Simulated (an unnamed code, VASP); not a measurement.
# Ta2NF2 in two plane-wave programs, part 2 of 2

Aim: how closely do two programs agree when they are given the same cell, functional and k mesh? Of the first pair: The structure shown is the start of the unnamed-code relaxation below; VASP solves that cell, so the two are compared at the walk's first step.

VASP 6.6.1 and the unnamed code.

So far. Step 4 (Comparison): The forces differ by 19 meV/Å r.m.s., which is 1.1 % of the r.m.s. force of 1.729 eV/Å (both taken over all components). Where the cell holds vacuum, a pressure given here is an average over it and none of the material.

## Step 5: unnamed code: relaxation, PBEsol

Level of this step: the unnamed code beside VASP: Kohn-Sham DFT, plane waves, PBEsol (unnamed code).

The two programs are compared at the cell with which this relaxation starts, whose forces are those of its first step.

The structure compared here is the start of the unnamed-code relaxation; VASP solves that cell, so the two are compared at the walk's first step.

input.yaml

```yaml
crystal:
  lattice:
    - [3.2627063307, 0.0, 0.0]
    - [-1.6313531654, 2.8255865675, 0.0]
    - [0.0, 0.0, 33.2]
  atoms:
    - { symbol: "N", position: [0.0, 0.0, 0.3012048193] }
    - { symbol: Ta, position: [0.3333333333, 0.6666666667, 0.3309330024] }
    - { symbol: Ta, position: [0.6666666667, 0.3333333333, 0.2714766362] }
    - { symbol: F, position: [0.6666666667, 0.3333333333, 0.3703772408] }
    - { symbol: F, position: [0.3333333333, 0.6666666667, 0.2320323977] }
  periodic: [true, true, false]
kpoints:
  mp_grid: { grid: [12, 12, 1] }
hamiltonian:
  xc: pbesol
scf:
  occupations: { method: gaussian, width: 0.1 }
output:
  forces: true
  stress: true
  eigenvalues: true
  write_density: true
  write_potential: true
  elf: true
  volumetric_format: npy
relax:
  adjacent_minimum: "off"
  f_tol: 0.005
  max_steps: 80
  cell: { stress_2d_tol: 0.02 }
```

The run is started by

```sh
> dft run input.yaml --threads 8 --pin off --max-ram 14336MiB --backend cpu --events-out ev --progress --plain --runs-dir out
```

Some long numbers in the logs are rounded to 6 decimals here.

What it wrote:

```text
[...]
Crystal: 5 atoms, lattice volume = 306.073 Å³
Basis set: ecut = 420 eV, 6087 PW (Γ), exchange–correlation on 48×48×450 points (8 copies of the dense FFT grid, shifted against one another)
Bands: 28, of which v1, the nominal top of the filled ones, is band 23 counted from 1 (22 counted from 0)
Symmetry: 12 space group operations
[...]
k-points: 19 of 144
[...]
cell:  # Å, volume = 304.8536 Å³
    - [3.256202, 2.8809956596043094e-11, 0]
    - [-1.628101, 2.819953, 0]
    - [0, 0, 33.2]
  atoms:
    - { symbol: N, position: [0, 0, 0.30120481928] }
    - { symbol: Ta, position: [0.333333, 0.666667, 0.331061] }
    - { symbol: Ta, position: [0.666667, 0.333333, 0.271348] }
    - { symbol: F, position: [0.666667, 0.333333, 0.370688] }
    - { symbol: F, position: [0.333333, 0.666667, 0.231721] }
[key lines of the parts left out:]
SCF converged after 5 iterations
Free energy (F): -21594.753250 eV
Fermi energy:    -3.453985 eV
P = ½ c Tr σ = -0.0191 N/m
```

Wall time 9.2 s (8 threads of Arm Neoverse V2, shared host); peak memory 0.91 GiB.

## Step 6: VASP: single point, PBEsol, start cell, pair 2

The same cell, functional, mesh and smearing now go to VASP, with its own data sets.

INCAR

```
SYSTEM = Ta2NF2
PREC = Accurate
ENCUT = 520
EDIFF = 1E-06
NELM = 120
ISMEAR = 0
SIGMA = 0.1
LREAL = .FALSE.
ALGO = Normal
GGA = PS
NBANDS = 26
LASPH = .TRUE.
LORBIT = 11
LWAVE = .FALSE.
LCHARG = .FALSE.
ISIF = 2
LDIPOL = .TRUE.
IDIPOL = 3
DIPOL = 0.5 0.5 0.301
LVHAR = .TRUE.
GGA_COMPAT = .FALSE.
NELMDL = -8
KPAR = 2
```

POSCAR

```
Ta2NF2
1.0
    3.2627060000      0.0000000000      0.0000000000
   -1.6313530000      2.8255870000      0.0000000000
    0.0000000000      0.0000000000     33.2000000000
N Ta F
1 2 2
Direct
    0.0000000000      0.0000000000      0.3012048193
    0.3333332154      0.6666664307      0.3309330120
    0.6666666077      0.3333332154      0.2714766265
    0.6666666077      0.3333332154      0.3703772289
    0.3333332154      0.6666664307      0.2320324096
```

KPOINTS

```
Automatic mesh
0
Gamma
12 12 1
0 0 0
```

Potentials, in the order of the species: N, Ta_pv and F (PBE family, release 64).

The run is started by

```sh
> mpirun -np 2 vasp_std
```

What it wrote:

```text
[banner, memory and clock lines left out]
running    2 mpi-ranks, on    1 nodes
[...]
[... a notice as in an earlier step ...]

 LDA part: xc-table for (Slater+PW92), standard interpolation
 POSCAR, INCAR and KPOINTS ok, starting setup
[...]
entering main loop
       N       E                     dE             d eps       ncg     rms          rms(c)
DAV:   1     0.388057517990E+03    0.38806E+03   -0.20064E+04  1188   0.123E+03
DAV:   2    -0.536065991197E+01   -0.39342E+03   -0.38722E+03  1348   0.316E+02
DAV:   3    -0.495604935813E+02   -0.44200E+02   -0.43809E+02  1216   0.110E+02
DAV:   4    -0.505877818492E+02   -0.10273E+01   -0.10139E+01  1328   0.178E+01
[...]
DAV:  24    -0.455732285600E+02   -0.39143E-05   -0.21674E-07   776   0.889E-04    0.156E-04
DAV:  25    -0.455732297936E+02   -0.12335E-05   -0.64614E-08   732   0.637E-04    0.799E-05
DAV:  26    -0.455732301133E+02   -0.31973E-06   -0.12309E-08   658   0.319E-04
   1 F= -.45573230E+02 E0= -.45568839E+02  d E =-.878135E-02
```

Parts of OUTCAR (step 6):

```text
  Total        0.1032302      0.1032302      0.3808913      0.0000000      0.0000000      0.0000000
  in kB        0.5403717      0.5403720      1.9938246      0.0000000      0.0000000      0.0000000
  external PRESSURE =       1.0248561 kB  Pullay stress =       0.0000000 kB

 POSITION                                       TOTAL-FORCE (eV/Angst)
 -----------------------------------------------------------------------------------
      0.00000      0.00000     10.00000        -0.000000     -0.000000     -0.000000
      0.00000      1.88372     10.98698        -0.000000      0.000000      0.130168
      1.63135      0.94186      9.01302         0.000000     -0.000000     -0.130168
      1.63135      0.94186     12.29652         0.000000      0.000000      0.053242
      0.00000      1.88372      7.70348        -0.000000      0.000000     -0.053242
 -----------------------------------------------------------------------------------
    total drift:                               -0.000000      0.002016      0.000129

  FREE ENERGIE OF THE ION-ELECTRON SYSTEM (eV)
  ---------------------------------------------------
  free  energy   TOTEN  =       -45.5732301133 eV

  energy  without entropy=      -45.5644487654  energy(sigma->0) =      -45.56883944

[... 3 further parts left out ...]
[key lines of the parts left out:]
E-fermi :  -1.4905
```

The run ends at a pressure of 0.10 GPa, with forces up to 0.13 eV/Å.

## Step 7: Comparison

What differs besides the data sets and the points named for the pairs above, as far as they apply: the data sets hold 45 valence electrons in the unnamed code (on its default PAW (the set named soft_2) files) and 41 in VASP; the cutoff is 420 eV in the unnamed code and 520 eV in VASP. Total energies have different zeros and are not compared.

Forces (eV/Å; atoms numbered as in POSCAR):

```tsv
atom	unnamed code x, y, z	VASP x, y, z
N1	0.000, 0.000, 0.000	0.000, 0.000, 0.000
Ta2	0.000, 0.000, 0.073	0.000, 0.000, 0.130
Ta3	0.000, 0.000, -0.073	0.000, 0.000, -0.130
F4	0.000, 0.000, 0.029	0.000, 0.000, 0.053
F5	0.000, 0.000, -0.029	0.000, 0.000, -0.053
```

The forces differ by 23 meV/Å r.m.s., which is 44.1 % of the r.m.s. force of 0.051 eV/Å (both taken over all components). Where the cell holds vacuum, a pressure given here is an average over it and none of the material.

## Step 8: VASP: zone-centre phonons, PBEsol

Second derivatives magnify differences that forces hide, and they need a tight electronic threshold.

INCAR, as its differences from that of step 6:

```diff
@@ -2,7 +2,7 @@
 PREC = Accurate
-ENCUT = 520
-EDIFF = 1E-06
+ENCUT = 600
+EDIFF = 1E-08
 NELM = 120
-ISMEAR = 0
-SIGMA = 0.1
+ISMEAR = 1
+SIGMA = 0.15
 LREAL = .FALSE.
@@ -20,2 +20,3 @@
 LVHAR = .TRUE.
+IBRION = 8
 GGA_COMPAT = .FALSE.
```

POSCAR

```
Ta2NF2
1.0
    3.2550074214      0.0000000000      0.0000000000
   -1.6275037107      2.8189191164      0.0000000000
    0.0000000000      0.0000000000     33.2000000000
N Ta F
1 2 2
Direct
    0.0000000000      0.0000000000      0.3012048193
    0.3333333333      0.6666666667      0.3310790105
    0.6666666667      0.3333333333      0.2713306281
    0.6666666667      0.3333333333      0.3707335699
    0.3333333333      0.6666666667      0.2316760686
```

KPOINTS is that of step 6.

The run is started by

```sh
> mpirun -np 2 vasp_std
```

What it wrote:

```text
[... set-up lines as in an earlier step ...]
 entering main loop
       N       E                     dE             d eps       ncg     rms          rms(c)
DAV:   1     0.406712819140E+03    0.40671E+03   -0.21174E+04  1172   0.138E+03
DAV:   2    -0.382044516950E+01   -0.41053E+03   -0.40433E+03  1360   0.330E+02
DAV:   3    -0.493407227598E+02   -0.45520E+02   -0.45014E+02  1168   0.113E+02
DAV:   4    -0.505902701485E+02   -0.12495E+01   -0.12294E+01  1302   0.194E+01
[...]
DAV:  28    -0.455763264443E+02   -0.46475E-07   -0.69569E-10   756   0.110E-04    0.844E-06
DAV:  29    -0.455763264618E+02   -0.17534E-07    0.44275E-11   702   0.516E-05    0.812E-06
DAV:  30    -0.455763264661E+02   -0.42355E-08    0.31291E-10   602   0.216E-05
   1 F= -.45576326E+02 E0= -.45576694E+02  d E =0.110336E-02
 Linear response reoptimize wavefunctions to high precision
DAV:   1    -0.455763264713E+02   -0.52187E-08    0.28472E-10   714   0.252E-05
DAV:   2    -0.455763264713E+02   -0.72760E-11    0.33003E-10   550   0.764E-06
 Linear response DOF=           6
 Linear response progress:
[...]
RMM:   8    -0.524399720316E+00    0.56943E-05   -0.19977E-07  7215   0.132E-03    0.144E-03
RMM:   9    -0.524405202632E+00   -0.54823E-05   -0.21587E-07  6425   0.965E-04    0.231E-04
RMM:  10    -0.524405212290E+00   -0.96582E-08   -0.95551E-08  7241   0.274E-04    0.947E-05
 first order change of Fermi-energy   0.20139E-04
 force on displaced ion       4 direction 1 :  -2.594   0.000   0.001
 Linear response progress:
  Degree of freedom:   6/  6
       N       E                     dE             d eps       ncg     rms          rms(c)
RMM:   1    -0.646883339823E+00   -0.64688E+00    0.52549E-01  2842   0.506E+00
RMM:   2    -0.562754232707E+00    0.84129E-01   -0.10864E-02  1708   0.112E+00    0.511E-01
RMM:   3    -0.601846021238E+00   -0.39092E-01   -0.12640E-01  1898   0.116E+00    0.120E+00
RMM:   4    -0.556290431345E+00    0.45556E-01   -0.42572E-02  1733   0.743E-01    0.173E-01
[...]
RMM:  30    -0.556929122313E+00   -0.20487E-09    0.17860E-06  1139   0.607E-05    0.143E-07
RMM:  31    -0.556929122326E+00   -0.12922E-10    0.17160E-06  1091   0.607E-05    0.129E-07
RMM:  32    -0.556929122613E+00   -0.28720E-09    0.17687E-06  1019   0.607E-05    0.133E-07
 first order change of Fermi-energy  -0.26385E+01
 force on displaced ion       4 direction 3 :  -0.000   0.000 -10.113
 Linear response finished
```

OUTCAR, selected parts (step 8):

```text
  Total        0.2148716      0.2148716      0.0847913     -0.0000000      0.0000000      0.0000000
  in kB        1.1301000      1.1301000      0.4459531     -0.0000000      0.0000000      0.0000000
  external PRESSURE =       0.9020510 kB  Pullay stress =       0.0000000 kB

 POSITION                                       TOTAL-FORCE (eV/Angst)
 -----------------------------------------------------------------------------------
      0.00000      0.00000     10.00000         0.000000     -0.000000      0.000000
     -0.00000      1.87928     10.99182         0.000000     -0.000000      0.059851
      1.62750      0.93964      9.00818         0.000000      0.000000     -0.059851
      1.62750      0.93964     12.30835         0.000000     -0.000000      0.022263
     -0.00000      1.87928      7.69165        -0.000000      0.000000     -0.022263
 -----------------------------------------------------------------------------------
    total drift:                               -0.000000     -0.000000     -0.000054

[... 1 part as in an earlier step ...]

[... 1 further part left out ...]
```

Energies printed during the response cycles are not total energies of the cell.

## Step 9: unnamed code: zone-centre phonons, PBEsol

The same cell, functional, mesh and smearing now go to the unnamed code, which takes its cutoff from its data sets.

The cell is taken from a series of runs on this material, whose earlier steps may have relaxed, scaled, displaced or heated it; both programs get it as it stands.

input.yaml

```yaml
crystal:
  lattice:
    - [3.2550074214, 0.0, 0.0]
    - [-1.6275037107, 2.8189191164, 0.0]
    - [0.0, 0.0, 33.2]
  atoms:
    - { symbol: "N", position: [0.0, 0.0, 0.3012048193] }
    - { symbol: Ta, position: [0.3333333333, 0.6666666667, 0.3310790105] }
    - { symbol: Ta, position: [0.6666666667, 0.3333333333, 0.2713306281] }
    - { symbol: F, position: [0.6666666667, 0.3333333333, 0.3707335699] }
    - { symbol: F, position: [0.3333333333, 0.6666666667, 0.2316760686] }
  periodic: [true, true, false]
kpoints:
  mp_grid: { grid: [12, 12, 1] }
hamiltonian:
  xc: pbesol
scf:
  occupations: { method: methfessel_paxton, width: 0.15 }
output:
  eigenvalues: true
phonons:
  method: dfpt
```

The run is started by

```sh
> dft run input.yaml --threads 8 --pin off --max-ram 14336MiB --backend cpu --events-out ev --progress --plain --runs-dir out
```

What it wrote:

```text
[...]
ASR residual: 3.174e-5 → 0.000e0 eV/Å²; symmetrization residual: 6.769e-6 eV/Å²
  The last average, over the group as it would stand without the narrowing to the FFT grids, took up to 3.818e-6 eV/Å² of the zone centre's force constants
  ASR residual per site (eV/Å²): 3.17e-5 2.53e-5 1.80e-5 1.80e-5 2.85e-5
  Γ frequencies (cm⁻¹): 0.00 0.00 0.00 122.42 122.42 192.90 192.90 212.17 212.17 235.06 350.83 373.72 437.30 648.44 648.44
  non-analytic LO–TO correction: not included (Born effective charges unavailable; polar crystals: no LO–TO splitting at Γ)
[key lines of the parts left out:]
SCF converged after 10 iterations
Free energy (F): -21594.749311 eV
Fermi energy:    -3.439903 eV
```

Wall time 66 s (8 threads of Arm Neoverse V2, shared host); peak memory 1.7 GiB.

## Step 10: Differences

What differs besides the data sets and the points named for the pairs above, as far as they apply: the data sets hold 45 valence electrons in the unnamed code (on its default PAW (the set named soft_2) files) and 41 in VASP; the cutoff is 420 eV in the unnamed code and 600 eV in VASP. Total energies have different zeros and are not compared.

Compared:

```tsv
quantity	unnamed code	VASP	difference
frequency 1 of the sorted lists (cm⁻¹)	0.0	-236.5	+236.5
```

That frequency is where the two lists differ most. Here are all the zone-centre modes by rising frequency (cm⁻¹; imaginary ones negative). Three are rigid translations and should lie at zero:

```tsv
program	modes
unnamed code	0.0, 0.0, 0.0, 122.4, 122.4, 192.9, 192.9, 212.2, 212.2, 235.1, 350.8, 373.7, 437.3, 648.4, 648.4
VASP	-236.5, -0.3, -0.3, 123.4, 123.4, 196.2, 196.2, 216.0, 216.0, 236.1, 270.4, 376.5, 495.2, 652.0, 652.0
```

Not compared: the zone-centre modes one by one (VASP has an acoustic mode far from zero). Where the cell holds vacuum, a pressure given here is an average over it and none of the material.

## Step 11: Summary of results

| Property | Result |
| --- | --- |
| r.m.s. force difference (single point, PBEsol, start cell, pair 1) | 1.1 % of the r.m.s. force |
| r.m.s. force difference (single point, PBEsol, start cell, pair 2) | 23 meV/Å |
| difference in frequency 1 of the sorted lists (zone-centre phonons, PBEsol) | 237 cm⁻¹ |

**Reading.** The r.m.s. force difference is 23 meV/Å (single point, PBEsol, start cell, pair 2), beyond the 12 meV/Å picked in this series as the mark of a large difference. The data sets hold unlike numbers of valence electrons (45 in the unnamed code and 41 in VASP), so part of the differences may come from the potentials. What causes the difference of the single point, PBEsol, start cell, pair 2 pair stays open here. What causes the difference of the zone-centre phonons, PBEsol pair stays open here. 3 further pairs of this series are not shown here. Such differences can come from data sets, numerical settings and the points named under the comparisons, not from the functional's error against experiment.

## Going back: the dipole correction in a response run

The input of VASP's phonon run in step 8 combines linear response (IBRION = 8) with the dipole correction (LDIPOL). VASP doesn't warn of that, but in this version the combination can spoil the modes that move atoms along the normal. The modes show it: a free slab can be moved in any direction at no cost, so three of them must be zero, yet only two lie within 10 cm⁻¹ of zero.

The rerun leaves the dipole correction out. Changes to INCAR:

```diff
-LDIPOL = .TRUE.
-IDIPOL = 3
-DIPOL = 0.5 0.5 0.301
-LVHAR = .TRUE.
```

VASP rounds the bands to 32 for these ranks. The runs of the test:

| run | LDIPOL |
| --- | --- |
| first run | on |
| rerun | off |
| finite displacements | on |

The modes in cm⁻¹, with imaginary ones negative and each column sorted, so that a row need not be the same vibration throughout:

| no. | first run | rerun | finite displacements | unnamed code, unchanged |
| --- | --- | --- | --- | --- |
| 1 | -236.5 | -0.3 | -0.2 | 0.0 |
| 2 | -0.3 | -0.3 | -0.2 | 0.0 |
| 3 | -0.3 | 0.0 | 0.0 | 0.0 |
| 4 | 123.4 | 123.4 | 123.2 | 122.4 |
| 5 | 123.4 | 123.4 | 123.2 | 122.4 |
| 6 | 196.2 | 196.3 | 196.5 | 192.9 |
| 7 | 196.2 | 196.3 | 196.5 | 192.9 |
| 8 | 216.0 | 216.1 | 215.5 | 212.2 |
| 9 | 216.0 | 216.1 | 215.5 | 212.2 |
| 10 | 236.1 | 235.9 | 235.8 | 235.1 |
| 11 | 270.4 | 358.8 | 352.7 | 350.8 |
| 12 | 376.5 | 374.8 | 374.8 | 373.7 |
| 13 | 495.2 | 441.5 | 440.0 | 437.3 |
| 14 | 652.0 | 652.0 | 651.7 | 648.4 |
| 15 | 652.0 | 652.0 | 651.7 | 648.4 |

Finite displacements (IBRION = 6) are an independent check, and do work with the dipole correction. Row by row, the rerun and that check differ by at most 6.1 cm⁻¹. The first run was on 2 MPI ranks of AMD EPYC 7R43 (Zen 3), shared host. The new runs used another build of VASP 6.6.1, on 16 MPI ranks of AMD EPYC (Zen 3) in a virtual machine, shared host.

Row by row, the first run and the rerun differ most at no. 1 (-236.5 against -0.3 cm⁻¹), no. 11 (270.4 against 358.8 cm⁻¹) and no. 13 (495.2 against 441.5 cm⁻¹). Row by row, the rerun and the unnamed code differ most at no. 11 (358.8 against 350.8 cm⁻¹). The new values replace the first ones. The other numbers above are still those of the first settings.

[Lines on the potential files, build, host, timing and source positions are cut from VASP's logs without a mark.]

[Logs are printed without paths, hosts, clocks, repeated set-up lines and the standing remarks that a program may print on its own settings, such as how far it seeks lower states.]

[Hosts, paths, dates, database ids (printed as entryN), source tags and the programs' standing remarks are cut or masked in the printed files.]

[VASP runs that did not converge can be left out without a line of their own.]
